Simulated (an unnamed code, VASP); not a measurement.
# Hf2CF2: VASP beside the unnamed code, part 2 of 2

Wanted: the spread between two codes on one cell, functional and k mesh. The cell is taken from a series of runs on this material, whose earlier steps may have relaxed, scaled, displaced or heated it; both programs get it as it stands.

VASP 6.6.1 and the unnamed code.

So far: The starting structure; VASP: zone-centre phonons, PBE.

## Step 2: VASP: zone-centre phonons, PBE (continued)

Level of this step: PBE; plane waves and PAW (C, Hf_pv, F) (VASP).

Numbers of over 12 decimals in the logs are rounded to 6 here.

Parts of OUTCAR (step 2):

```text
ion  position               nearest neighbor table
   1  0.000  0.000  0.301-   3 2.24   2 2.24   3 2.24   2 2.24   3 2.24   2 2.24
   2  0.333  0.667  0.337-   1 2.24   1 2.24   1 2.24   4 2.32   4 2.32   4 2.32   3 3.05   3 3.05
                             3 3.05
   3  0.667  0.333  0.265-   1 2.24   1 2.24   1 2.24   5 2.32   5 2.32   5 2.32   2 3.05   2 3.05
                             2 3.05
   4  0.667  0.333  0.378-   2 2.32   2 2.32   2 2.32
   5  0.333  0.667  0.224-   3 2.32   3 2.32   3 2.32

  LATTYP: Found a hexagonal cell.
 ALAT       =     3.2752131515
 C/A-ratio  =    10.1367448359

 Subroutine GETGRP returns: Found 12 space group operations
 (whereof  6 operations were pure point group operations)

The static configuration has the point symmetry C_3v.
 The point group associated with its full space group is D_3d.

 Found     19 irreducible k-points:

   k-points           NKPTS =     19   k-points in BZ     NKDIM =     19   number of bands    NBANDS=     25

   dimension x,y,z NGX =    28 NGY =   28 NGZ =  270
   dimension x,y,z NGXF=    56 NGYF=   56 NGZF=  540

   ENCUT  =  600.0 eV  44.10 Ry    6.64 a.u.   6.54  6.54 66.31*2*pi/ulx,y,z

   NELECT =      38.0000    total number of electrons

 k-points in reciprocal lattice and weights: Automatic mesh
   0.00000000  0.00000000  0.00000000       0.007
   0.08333333 -0.00000000  0.00000000       0.042
   0.16666667  0.00000000  0.00000000       0.042
   0.25000000 -0.00000000  0.00000000       0.042
   0.33333333 -0.00000000  0.00000000       0.042
   0.41666667 -0.00000000  0.00000000       0.042
   0.50000000 -0.00000000  0.00000000       0.021
   0.08333333  0.08333333  0.00000000       0.042
   0.16666667  0.08333333  0.00000000       0.083
[...]
0.33333333  0.25000000  0.00000000       0.083
   0.33333333  0.33333333  0.00000000       0.014

 dipolmoment           0.000000      0.000000     -0.000000 electrons x Angstroem

 average (electrostatic) potential at core
       1 -56.3745       2 -44.8221       3 -44.8221       4 -83.8582       5 -83.8582

  Total       -0.7094413     -0.7094413     -0.7768706      0.0000000      0.0000000     -0.0000000
  in kB       -3.6853537     -3.6853537     -4.0356306      0.0000000      0.0000000     -0.0000000
  external PRESSURE =      -3.8021127 kB  Pullay stress =       0.0000000 kB

  energy-cutoff  :      600.00
  volume of cell :      308.42
      direct lattice vectors                 reciprocal lattice vectors
     3.275213152  0.000000000  0.000000000     0.305323640  0.176278686  0.000000000
    -1.637606576  2.836417792  0.000000000     0.000000000  0.352557371  0.000000000
     0.000000000  0.000000000 33.200000000     0.000000000  0.000000000  0.030120482

 POSITION                                       TOTAL-FORCE (eV/Angst)
 -----------------------------------------------------------------------------------
      0.00000      0.00000     10.00000        -0.000000      0.000000      0.000000
     -0.00000      1.89095     11.19969        -0.000000     -0.000000     -0.002826
      1.63761      0.94547      8.80031        -0.000000      0.000000      0.002826
      1.63761      0.94547     12.55162        -0.000000      0.000000     -0.125652
     -0.00000      1.89095      7.44838         0.000000     -0.000000      0.125652
 -----------------------------------------------------------------------------------
    total drift:                               -0.000000     -0.000000     -0.000101

 Eigenvectors and eigenvalues of the dynamical matrix
 ----------------------------------------------------

[... 30 lines left out ...]
     -0.000000  1.890945  7.448376    -0.000000    0.000000   -0.659271

   5 f  =   10.987179 THz    69.034482 2PiTHz  366.492842 cm-1    45.439301 meV
             X         Y         Z           dx          dy          dz
      0.000000  0.000000 10.000000     0.000000   -0.000000    0.354990
     -0.000000  1.890945 11.199687    -0.000000    0.000000   -0.417009
      1.637607  0.945473  8.800313    -0.000000    0.000000   -0.417009
      1.637607  0.945473 12.551624     0.000000    0.000000    0.512927
     -0.000000  1.890945  7.448376     0.000000   -0.000000    0.512927

   6 f  =    6.037716 THz    37.936087 2PiTHz  201.396519 cm-1    24.969975 meV
             X         Y         Z           dx          dy          dz
      0.000000  0.000000 10.000000    -0.012140    0.010375   -0.000000
     -0.000000  1.890945 11.199687    -0.165808    0.141700   -0.000000
      1.637607  0.945473  8.800313    -0.165808    0.141700    0.000000
      1.637607  0.945473 12.551624     0.511265   -0.436931   -0.000000
     -0.000000  1.890945  7.448376     0.511265   -0.436931    0.000000

   7 f  =    6.037716 THz    37.936087 2PiTHz  201.396519 cm-1    24.969975 meV
             X         Y         Z           dx          dy          dz
      0.000000  0.000000 10.000000    -0.010375   -0.012140    0.000000
     -0.000000  1.890945 11.199687    -0.141700   -0.165808    0.000000
      1.637607  0.945473  8.800313    -0.141700   -0.165808   -0.000000
      1.637607  0.945473 12.551624     0.436931    0.511265    0.000000
     -0.000000  1.890945  7.448376     0.436931    0.511265   -0.000000

   8 f  =    5.671714 THz    35.636433 2PiTHz  189.188030 cm-1    23.456316 meV
             X         Y         Z           dx          dy          dz
      0.000000  0.000000 10.000000    -0.000000    0.000000    0.000000
     -0.000000  1.890945 11.199687    -0.110648    0.094554    0.000000
      1.637607  0.945473  8.800313     0.110648   -0.094554   -0.000000
      1.637607  0.945473 12.551624     0.526054   -0.449538    0.000000
     -0.000000  1.890945  7.448376    -0.526054    0.449538   -0.000000

   9 f  =    5.671714 THz    35.636433 2PiTHz  189.188030 cm-1    23.456316 meV
             X         Y         Z           dx          dy          dz
      0.000000  0.000000 10.000000     0.000000    0.000000   -0.000000
     -0.000000  1.890945 11.199687     0.094554    0.110648    0.000000
      1.637607  0.945473  8.800313    -0.094554   -0.110648   -0.000000
      1.637607  0.945473 12.551624    -0.449538   -0.526054    0.000000
     -0.000000  1.890945  7.448376     0.449538    0.526054   -0.000000

  10 f  =    5.559847 THz    34.933546 2PiTHz  185.456520 cm-1    22.993668 meV
             X         Y         Z           dx          dy          dz
      0.000000  0.000000 10.000000     0.000000   -0.000000   -0.000000
     -0.000000  1.890945 11.199687    -0.000000    0.000000   -0.659271
      1.637607  0.945473  8.800313     0.000000   -0.000000    0.659271
      1.637607  0.945473 12.551624     0.000000   -0.000000   -0.255659
     -0.000000  1.890945  7.448376    -0.000000    0.000000    0.255659

  11 f  =    3.867708 THz    24.301526 2PiTHz  129.012853 cm-1    15.995548 meV
             X         Y         Z           dx          dy          dz
      0.000000  0.000000 10.000000    -0.000000    0.000000    0.000000
     -0.000000  1.890945 11.199687     0.526055   -0.449536   -0.000000
      1.637607  0.945473  8.800313    -0.526055    0.449536    0.000000
      1.637607  0.945473 12.551624     0.110648   -0.094553   -0.000000
     -0.000000  1.890945  7.448376    -0.110648    0.094553    0.000000

  12 f  =    3.867708 THz    24.301526 2PiTHz  129.012853 cm-1    15.995548 meV
             X         Y         Z           dx          dy          dz
      0.000000  0.000000 10.000000     0.000000   -0.000000    0.000000
     -0.000000  1.890945 11.199687     0.449536    0.526055    0.000000
      1.637607  0.945473  8.800313    -0.449536   -0.526055   -0.000000
      1.637607  0.945473 12.551624     0.094553    0.110648    0.000000
     -0.000000  1.890945  7.448376    -0.094553   -0.110648   -0.000000

  13 f/i=    0.006381 THz     0.040094 2PiTHz    0.212850 cm-1     0.026390 meV
             X         Y         Z           dx          dy          dz
      0.000000  0.000000 10.000000    -0.111859    0.130246    0.000000
     -0.000000  1.890945 11.199687    -0.431333    0.502233   -0.000000
      1.637607  0.945473  8.800313    -0.431333    0.502233    0.000000
      1.637607  0.945473 12.551624    -0.141213    0.164424   -0.000000
     -0.000000  1.890945  7.448376    -0.141213    0.164424    0.000000

  14 f/i=    0.006381 THz     0.040094 2PiTHz    0.212850 cm-1     0.026390 meV
             X         Y         Z           dx          dy          dz
      0.000000  0.000000 10.000000    -0.130246   -0.111859    0.000000
     -0.000000  1.890945 11.199687    -0.502233   -0.431333    0.000000
      1.637607  0.945473  8.800313    -0.502233   -0.431333    0.000000
      1.637607  0.945473 12.551624    -0.164424   -0.141213    0.000000
     -0.000000  1.890945  7.448376    -0.164424   -0.141213    0.000000

  15 f/i=    6.692775 THz    42.051943 2PiTHz  223.246932 cm-1    27.679079 meV
             X         Y         Z           dx          dy          dz
      0.000000  0.000000 10.000000     0.000000    0.000000    0.547145
     -0.000000  1.890945 11.199687     0.000000    0.000000    0.537553
      1.637607  0.945473  8.800313     0.000000    0.000000    0.537553
      1.637607  0.945473 12.551624     0.000000    0.000000    0.247694
     -0.000000  1.890945  7.448376     0.000000    0.000000    0.247694

 ELASTIC MODULI CONTR FROM IONIC RELAXATION (kBar)
 Direction    XX          YY          ZZ          XY          YZ          ZX
 --------------------------------------------------------------------------------
 XX        -138.7789    -92.5758   -274.0798      0.0000     81.9251     -0.0000
 YY         -92.5758   -138.7789   -274.0798      0.0000    -81.9251      0.0000
 ZZ        -274.0798   -274.0798   -650.5580      0.0000     -0.0000     -0.0000
 XY           0.0000      0.0000      0.0000    -23.1016      0.0000     78.5495
 YZ          81.9251    -81.9251     -0.0000      0.0000   -295.7952      0.0000
 ZX          -0.0000      0.0000     -0.0000     78.5495      0.0000   -280.5971
 --------------------------------------------------------------------------------

 vacuum level on the upper side and lower side of the slab         2.027         2.027
```

## Step 3: unnamed code: zone-centre phonons, PBE

The unnamed code runs on its default PAW (the set named soft_2) files.

The same cell, functional, mesh and smearing now go to the unnamed code, which takes its cutoff from its data sets.

The input, input.yaml:

```yaml
crystal:
  lattice:
    - [3.2752131515, 0.0, 0.0]
    - [-1.6376065758, 2.836417792, 0.0]
    - [0.0, 0.0, 33.2]
  atoms:
    - { symbol: C, position: [0.0, 0.0, 0.3012048193] }
    - { symbol: Hf, position: [0.3333333333, 0.6666666667, 0.3373399611] }
    - { symbol: Hf, position: [0.6666666667, 0.3333333333, 0.2650696774] }
    - { symbol: F, position: [0.6666666667, 0.3333333333, 0.3780609713] }
    - { symbol: F, position: [0.3333333333, 0.6666666667, 0.2243486672] }
  periodic: [true, true, false]
kpoints:
  mp_grid: { grid: [12, 12, 1] }
hamiltonian:
  xc: pbe
scf:
  occupations: { method: methfessel_paxton, width: 0.2 }
output:
  eigenvalues: true
phonons:
  method: dfpt
```

Command:

```console
$ dft run input.yaml --threads 4 --pin off --max-ram 14336MiB --backend cpu --events-out ev --progress --plain --runs-dir out
```

Output:

```text
Warning: crystal.symmetry: narrowed to the stabiliser of the run's FFT grids — unitary ops 12 → 6. A phonons.method: dfpt run fills in the rows of the dynamical matrix that it does not solve by its symmetry operations, which is exact only for operations that map its FFT grids onto themselves: filled in by any other, the frequencies could depend on the order in which like atoms are typed, or, by more than the grids' own error, on where the crystal sits among the grids' points. Excluded: 6 operations. The run can therefore solve more perturbations, solve them on more k-points, or both, and cost more. [rest of the remark cut]
Engine: dft, aarch64-unknown-linux-gnu
Pseudopotentials: kind: paw
Pseudopotential: C, paw, valence charge 4, recommended cutoff 420 eV (normal), C.paw
Pseudopotential: Hf, paw, valence charge 26, recommended cutoff 420 eV (normal), Hf.paw
Pseudopotential: F, paw, valence charge 7, recommended cutoff 420 eV (normal), F.paw
Functional definition: PBE
  parameter kappa = 0.804
  parameter beta = 0.066725
  exchange = pbe_x(kappa = kappa, mu = beta*pi^2/3)
  correlation = pbe_c(beta = beta)
Crystal: 5 atoms, lattice volume = 308.424 Å³
Basis set: ecut = 420 eV, 6159 PW (Γ), exchange–correlation on 48×48×450 points (8 copies of the dense FFT grid, shifted against one another)
Bands: 42, of which v1, the nominal top of the filled ones, is band 35 counted from 1 (34 counted from 0)
Symmetry: 12 space group operations
k-points: 43 of 144 (irreducible under 2 space group operations, time reversal used)
Non-local potential: C, projectors of the file, l = 0: 2, l = 1: 2, l = 2: 1
Non-local potential: Hf, projectors of the file, l = 0: 3, l = 1: 2, l = 2: 2, l = 3: 3
Non-local potential: F, projectors of the file, l = 0: 2, l = 1: 2, l = 2: 1
PAW form: soft (Blöchl's): semilocal exchange-correlation on the pseudo side does not see the compensation charge
PAW one-centre angular grid: C, 110 points (default); XC on 64 Gauss nodes
PAW one-centre angular grid: Hf, 590 points (default); XC on 64 Gauss nodes
PAW one-centre angular grid: F, 110 points (default); XC on 64 Gauss nodes
Initial density: superposition of atomic densities (neutral atoms: chi_scale 0, normalization atom), corrected by the library's trained network
Initial wavefunctions: pseudopotential atomic-orbital guess
Functional: x = pbe(κ = 0.804, μ = 0.219515), c = pbe(β = 0.066725)
SCF iter   1: F=—  HF=-33315.664258 eV  |F-HF|=—  |Δ(HF+E_count)|=         —  Δρ=3.84e-3  dr2=4.37e-2  ethr=1.77e-3  ⟨swp⟩=9.4  Hψ=9588  notcnv=0
preconditioner: auto → LDOS  [metal: Δε(μ)=0.052 eV  Ē_g=17.759 eV  σ=0.200 eV  W_gap=0.22  n_scr=22 (ndim 8)  ℏωp=17.2 eV  f_vac=0.779  D(μ)=1.31/eV (n_scr^D=8)  β→1.0]
SCF iter   2: F=—  HF=-33315.665574 eV  |F-HF|=—  |Δ(HF+E_count)|=   1.32e-3  S|Δr|=    0.00e0  Δρ=3.97e-3  dr2=3.40e-2  ethr=6.24e-5  ⟨swp⟩=3.7  Hψ=5259  notcnv=0  defer=55
SCF iter   3: F=—  HF=-33315.656654 eV  |F-HF|=—  |Δ(HF+E_count)|=   8.92e-3  S|Δr|=    0.00e0  Δρ=5.92e-4  dr2=1.16e-3  ethr=4.86e-5  ⟨swp⟩=2.7  Hψ=3082  notcnv=0  defer=55
SCF iter   4: F=—  HF=-33315.656367 eV  |F-HF|=—  |Δ(HF+E_count)|=   2.88e-4  S|Δr|=    0.00e0  Δρ=1.03e-4  dr2=2.57e-5  ethr=1.66e-6  ⟨swp⟩=4.3  Hψ=4891  notcnv=0  defer=55
SCF iter   5: F=—  HF=-33315.656377 eV  |F-HF|=—  |Δ(HF+E_count)|=   9.73e-6  S|Δr|=    0.00e0  Δρ=5.15e-5  dr2=6.62e-6  ethr=3.68e-8  ⟨swp⟩=3.8  Hψ=4866  notcnv=0  defer=55
SCF iter   6: F=—  HF=-33315.656375 eV  |F-HF|=—  |Δ(HF+E_count)|=   1.44e-6  S|Δr|=    0.00e0  Δρ=1.82e-5  dr2=1.14e-6  ethr=9.45e-9  ⟨swp⟩=2.9  Hψ=3897  notcnv=0  defer=55
SCF iter   7: F=—  HF=-33315.656196 eV  |F-HF|=—  |Δ(HF+E_count)|=   1.79e-4  S|Δr|=    0.00e0  Δρ=7.59e-6  dr2=1.36e-7  ethr=1.63e-9  ⟨swp⟩=3.4  Hψ=4390  notcnv=0  defer=5
SCF iter   8: F=—  HF=-33315.656196 eV  |F-HF|=—  |Δ(HF+E_count)|=   1.93e-7  S|Δr|=    0.00e0  Δρ=1.88e-6  dr2=8.64e-9  ethr=1.95e-10  ⟨swp⟩=3.0  Hψ=3894  notcnv=0  defer=5
SCF iter   9: F=—  HF=-33315.656197 eV  |F-HF|=—  |Δ(HF+E_count)|=   3.90e-8  S|Δr|=    0.00e0  Δρ=6.01e-7  dr2=5.53e-10  ethr=1.23e-11  ⟨swp⟩=3.7  Hψ=3934  notcnv=0  defer=5
SCF iter  10: F=—  HF=-33315.656197 eV  |F-HF|=—  |Δ(HF+E_count)|=   2.01e-8  S|Δr|=    0.00e0  Δρ=1.87e-7  dr2=6.21e-11  ethr=1.00e-12  ⟨swp⟩=3.2  Hψ=4055  notcnv=0  defer=5
SCF iter  11: F=-33315.656197 eV  HF=-33315.656197 eV  |F-HF|=4.37e-11  |Δ(HF+E_count)|=   1.27e-9  S|Δr|=    0.00e0  Δρ=2.68e-8  dr2=8.81e-13  ethr=1.00e-12  ⟨swp⟩=22.2  Hψ=16680  notcnv=0
SCF 1 converged in 11 iterations: F = -33315.656197 eV  dr2 = 8.81e-13
  greatest PAW one-centre occupation: 0.998 electrons in one spin orbital (limit 2), on the Hf atom at site 2 (counted from 0), in its partial waves of l = 0
DFPT response loops at Γ: preconditioner auto → none (partly filled bands, converged f_vac=0.781); β = 0.50; Broyden in place of MSR1
SCF converged after 11 iterations
Stability not checked: this state was not tested for a lower state beside it, because cold or Methfessel-Paxton smearing, or corrected tetrahedra, fill the levels in a way that the test cannot read (fill_not_monotonic; see scf.lower_state_search)
Free energy (F): -33315.656197 eV
Harris-Foulkes:  -33315.656197 eV  (|F-HF|=4.37e-11)
Internal energy: -33315.654307 eV  (E = F + TS)
E sigma→0 (E₀):  -33315.655724 eV
Entropy (-TS):   -0.001889 eV (-0.378 meV/atom)
Fermi energy:    -3.726090 eV
--- Per-component energies (eV) ---
  E_band       = -1484.393118
  E_kinetic    = 1350.802038
  E_local      = -319733.683055  (includes V_loc(G=0)·N_el)
  E_nonlocal   = -2314.791318
  E_hartree    = 158650.496122
  E_xc         = -809.007418
  E_vxc        = -798.490824  (∫ρ·V_xc dr)
  E_paw        = -14353.863428  (= ΣΔE_a)
  E_vpaw       = 2710.773672  (= ΣTr[D̂ρ^β])
  E_aug_tail   = 0.004098  (compensation charges beyond the density's cutoff)
  E_ewald      = 143894.388653
  E_smearing   = -0.001889  (= −TS)
  E_closure    = -0.000000  (closes the sum)
  Σ components = -33315.656197   (vs F -33315.656197, Δ=0.00e0)
--- Band table (eV; the first three rows and the last of 43) ---
  k-point 0: bands = [... 31 lower, -8.5673, -7.1006, -7.1006, -3.4713, -3.4713, -3.0701, -2.2703, -2.1639, ... 3 higher]
  k-point 1: bands = [... 31 lower, -8.4922, -7.3412, -7.1190, -3.7832, -3.3094, -3.0220, -2.0566, -2.0227, ... 3 higher]
  k-point 2: bands = [... 31 lower, -8.3188, -7.8371, -7.1524, -4.3936, -2.8758, -2.8454, -1.9001, -1.6916, ... 3 higher]
  k-point 42: bands = [... 31 lower, -8.6360, -8.0691, -7.5560, -3.7587, -3.7150, -0.7750, -0.7096, -0.6865, ... 3 higher]
  ° read free of the cell's end (the report's vacuum.weakly_bound_levels)
--- Phonons (Γ-DFPT): 10 representative perturbations + reference, on 43 of 144 k-points (Σ response iterations 53) ---
  ASR residual: 3.253e-5 → 0.000e0 eV/Å²; symmetrization residual: 7.736e-6 eV/Å²
  The last average, over the group as it would stand without the narrowing to the FFT grids, took up to 4.992e-7 eV/Å² of the zone centre's force constants
  ASR residual per site (eV/Å²): 3.25e-5 1.95e-5 1.97e-5 1.74e-5 1.80e-5
  Γ frequencies (cm⁻¹): 0.00 0.00 0.00 129.28 129.28 185.20 193.89 193.89 207.06 207.06 385.68 385.81 592.62 661.22 661.22
  non-analytic LO–TO correction: not included (Born effective charges unavailable; polar crystals: no LO–TO splitting at Γ)
```

Run time: 2.8 min. Hardware: 4 threads of Arm Neoverse V2, shared host; peak memory 2 GiB.

## Step 4: Differences

Known differences besides the potentials themselves: the unnamed code cuts the interaction across the vacuum, VASP repeats the sheet with a dipole correction (LDIPOL); the data sets hold 70 valence electrons in the unnamed code (on its default PAW (the set named soft_2) files) and 38 in VASP; the cutoff is 420 eV in the unnamed code and 600 eV in VASP. Total energies have different zeros and are not compared.

The two programs side by side:

```csv
quantity,unnamed code,VASP,difference
frequency 1 of the sorted lists (cm⁻¹),0.0,-223.2,+223.2
```

That frequency is where the two lists differ most. Here are all the zone-centre modes by rising frequency (cm⁻¹; imaginary ones negative). Three are rigid translations and should lie at zero:

| program | modes |
| --- | --- |
| unnamed code | 0.0, 0.0, 0.0, 129.3, 129.3, 185.2, 193.9, 193.9, 207.1, 207.1, 385.7, 385.8, 592.6, 661.2, 661.2 |
| VASP | -223.2, -0.2, -0.2, 129.0, 129.0, 185.5, 189.2, 189.2, 201.4, 201.4, 366.5, 381.5, 582.4, 661.5, 661.5 |

Not compared: the zone-centre modes one by one (VASP has an acoustic mode far from zero). Where the cell holds vacuum, a pressure given here is an average over it and none of the material.

## Step 5: Summary of results

```
difference in frequency 1 of the sorted lists (zone-centre phonons, PBE) : 223 cm⁻¹
```

**Reading.** The difference in frequency 1 of the sorted lists is 223 cm⁻¹ (zone-centre phonons, PBE). The data sets hold unlike numbers of valence electrons (70 in the unnamed code and 38 in VASP), so part of the differences may come from the potentials. What causes the difference of the zone-centre phonons, PBE pair stays open here. Such differences can come from data sets, numerical settings and the points named under the comparisons, not from the functional's error against experiment.

## Correction: the dipole correction in a response run

The input of VASP's phonon run of Hf2CF2 at PBE combines linear response (IBRION = 8) with the dipole correction (LDIPOL). VASP doesn't warn of that, but in this version the combination can spoil the modes that move atoms along the normal. The modes show it: a free slab can be moved in any direction at no cost, so three of them must be zero, yet only two lie within 10 cm⁻¹ of zero.

The rerun leaves the dipole correction out. Changes to INCAR:

```diff
-LDIPOL = .TRUE.
-IDIPOL = 3
-DIPOL = 0.5 0.5 0.301
-LVHAR = .TRUE.
-KPAR = 2
+KPAR = 8
```

KPAR shares the k points among the ranks. Before and after:

| run | LDIPOL |
| --- | --- |
| first run | on |
| rerun | off |
| finite displacements | on |

The modes in cm⁻¹, with imaginary ones negative and each column sorted, so that a row need not be the same vibration throughout:

| no. | first run | rerun | finite displacements | unnamed code, unchanged |
| --- | --- | --- | --- | --- |
| 1 | -223.2 | -0.2 | -0.2 | 0.0 |
| 2 | -0.2 | -0.2 | -0.2 | 0.0 |
| 3 | -0.2 | -0.1 | -0.1 | 0.0 |
| 4 | 129.0 | 129.0 | 128.9 | 129.3 |
| 5 | 129.0 | 129.0 | 128.9 | 129.3 |
| 6 | 185.5 | 184.4 | 184.5 | 185.2 |
| 7 | 189.2 | 189.2 | 188.0 | 193.9 |
| 8 | 189.2 | 189.2 | 188.0 | 193.9 |
| 9 | 201.4 | 201.4 | 201.6 | 207.1 |
| 10 | 201.4 | 201.4 | 201.6 | 207.1 |
| 11 | 366.5 | 380.4 | 381.2 | 385.7 |
| 12 | 381.5 | 383.7 | 381.4 | 385.8 |
| 13 | 582.4 | 593.2 | 593.3 | 592.6 |
| 14 | 661.5 | 661.5 | 660.7 | 661.2 |
| 15 | 661.5 | 661.5 | 660.7 | 661.2 |

Finite displacements (IBRION = 6) are an independent check, and do work with the dipole correction. Row by row, the rerun and that check differ by at most 2.4 cm⁻¹. Differences are taken before rounding. The first run was on 2 MPI ranks of Intel Xeon 6975P-C (Granite Rapids), shared host. The new runs used another build of VASP 6.6.1, on 8 MPI ranks of AMD EPYC (Zen 3) in a virtual machine, shared host.

Row by row, the first run and the rerun differ most at no. 1 (-223.2 against -0.2 cm⁻¹) and no. 11 (366.5 against 380.4 cm⁻¹). Row by row, the rerun and the unnamed code differ most at no. 9 (201.4 against 207.1 cm⁻¹) and no. 10 (201.4 against 207.1 cm⁻¹). These values supersede the first ones. Other numbers and conclusions above still rest on the first settings, and may be off too.

[Lines on the potential files, build, host, timing and source positions are cut from VASP's logs without a mark.]

[Logs are printed without paths, hosts, clocks, repeated set-up lines and the standing remarks that a program may print on its own settings, such as how far it seeks lower states.]

[Hosts, paths, dates, database ids (printed as entryN), source tags and the programs' standing remarks are cut or masked in the printed files.]

[VASP runs that did not converge can be left out without a line of their own.]
